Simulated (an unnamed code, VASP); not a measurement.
# BeAl3: VASP beside the unnamed code

The input INCAR:

```
SYSTEM = BeAl3
  PREC = Accurate
  ENCUT = 600
  EDIFF = 1E-6
  ISMEAR = 0
  SIGMA = 0.1
  LREAL = .False.
  LASPH = .True.
  NELM = 100
  ALGO = Normal
  ISIF = 3
  LWAVE = .False.
  LCHARG = .False.
  GGA = PE
  IBRION = 2
  NSW = 90
  EDIFFG = -0.04
```

KPOINTS

```
Automatic mesh
0
Gamma
  6 6 2
  0 0 0
```

POSCAR

```
BeAl3
1.0
    2.9020707100      0.0000000000      0.0000000000
   -1.4510353500      2.5132669500      0.0000000000
    0.0000000000      0.0000000000      7.9393596900
Be Al
1 3
Direct
    0.3333333300      0.6666666700      0.5000000000
    0.0000000000      0.0000000000      0.7325036900
    0.3333333300      0.6666666700      0.0000000000
    0.0000000000      0.0000000000      0.2674963100
```

Input for the unnamed code:

```yaml
crystal:
  lattice:
    - [2.90207071, 0.0, 0.0]
    - [-1.45103535, 2.51326695, 0.0]
    - [0.0, 0.0, 7.93935969]
  atoms:
    - { symbol: Be, position: [0.33333333, 0.66666667, 0.5] }
    - { symbol: Al, position: [0.0, 0.0, 0.73250369] }
    - { symbol: Al, position: [0.33333333, 0.66666667, 0.0] }
    - { symbol: Al, position: [0.0, 0.0, 0.26749631] }
basis:
  ecutwfc: 420
kpoints:
  mp_grid: { grid: [6, 6, 2] }
hamiltonian:
  xc: pbe
scf:
  occupations: { method: gaussian, width: 0.1 }
  lower_state_search: "off"
output:
  forces: true
  stress: true
  eigenvalues: true
relax:
  adjacent_minimum: "off"
  f_tol: 0.04
  max_steps: 70
  cell: { stress_tol: 0.4 }
```

Alike in both runs: task relaxation of cell and atoms; functional PBE; k mesh 6 × 6 × 2; occupations gaussian, width 0.1 eV; no spin polarisation.

```csv
,VASP,unnamed code
version,VASP 6.6.1,unnamed code
potentials or method,"VASP PAW PBE potentials, release 64 (Be, Al)","scalar-relativistic, plane waves, PAW"
plane-wave cutoff (eV),600,420
valence electrons in the cell,11,11
```

|  | VASP | unnamed code | unnamed code less VASP |
| --- | --- | --- | --- |
| gap on the k mesh at the Fermi level, each at its own relaxed structure (eV) | none | none | - |
| relaxed volume (Å³/atom) | 14.81 | 14.83 | +0.015 |
| relaxed length of the cell vector where the two differ most in proportion (Å) | 8.440 | 8.449 | +0.0086 |

A gap of «none» marks a metal or a gap that the smearing closes.

The k mesh is coarse, so the values compare programs but aren't converged. Noted on VASP's run: too few bands were computed for a metal, which may touch its energy and stress.

Time and hardware:

|  | VASP | unnamed code |
| --- | --- | --- |
| wall time | not given | 11 s |
| run on | 1 core | 1 thread |
| processor | virtual AMD Turin | Arm Neoverse N1 |
| launch command | `mpirun -np 1 vasp_std > vasp.out` | `dft run input.yaml --threads 1 --pin off --max-ram 2048MiB --backend cpu --events-out ev --progress --plain --runs-dir out` |

Each time is that of a single run on a shared host, so it is rough. The unnamed code's time covers its whole relaxation, of 5 steps. The unnamed code was a development build.

Checking the settings:

There is a warning in the output of the VASP run above:

```
Your highest band is occupied at some k-points! Unless you are
performing a calculation for an insulator or semiconductor, without
unoccupied bands, you have included TOO FEW BANDS!! Please increase
the parameter NBANDS in file INCAR to ensure that the highest band
is unoccupied at all k-points. It is always recommended to include
a few unoccupied bands to accelerate the convergence of
molecular-dynamics runs (even for insulators or semiconductors),
since the presence of unoccupied bands improves wavefunction
prediction and helps to suppress 'band-crossings'.
```

With 9 bands the highest one wasn't always empty. A run without an empty band can't tell whether further states should be occupied, and if they should, its results are off.

The run was repeated with this line in the INCAR, and nothing else changed:

```
NBANDS = 15
```

The warning no longer appears.

|  | first run | second run |
| --- | --- | --- |
| relaxed volume per atom (Å³) | 14.81 | 14.81 |
| relaxed length of the third cell vector (Å) | 8.440 | 8.440 |

Here the values hardly move, which could only be known by checking.

Both runs used VASP 6.6.1, the later one in a build with local bug fixes.
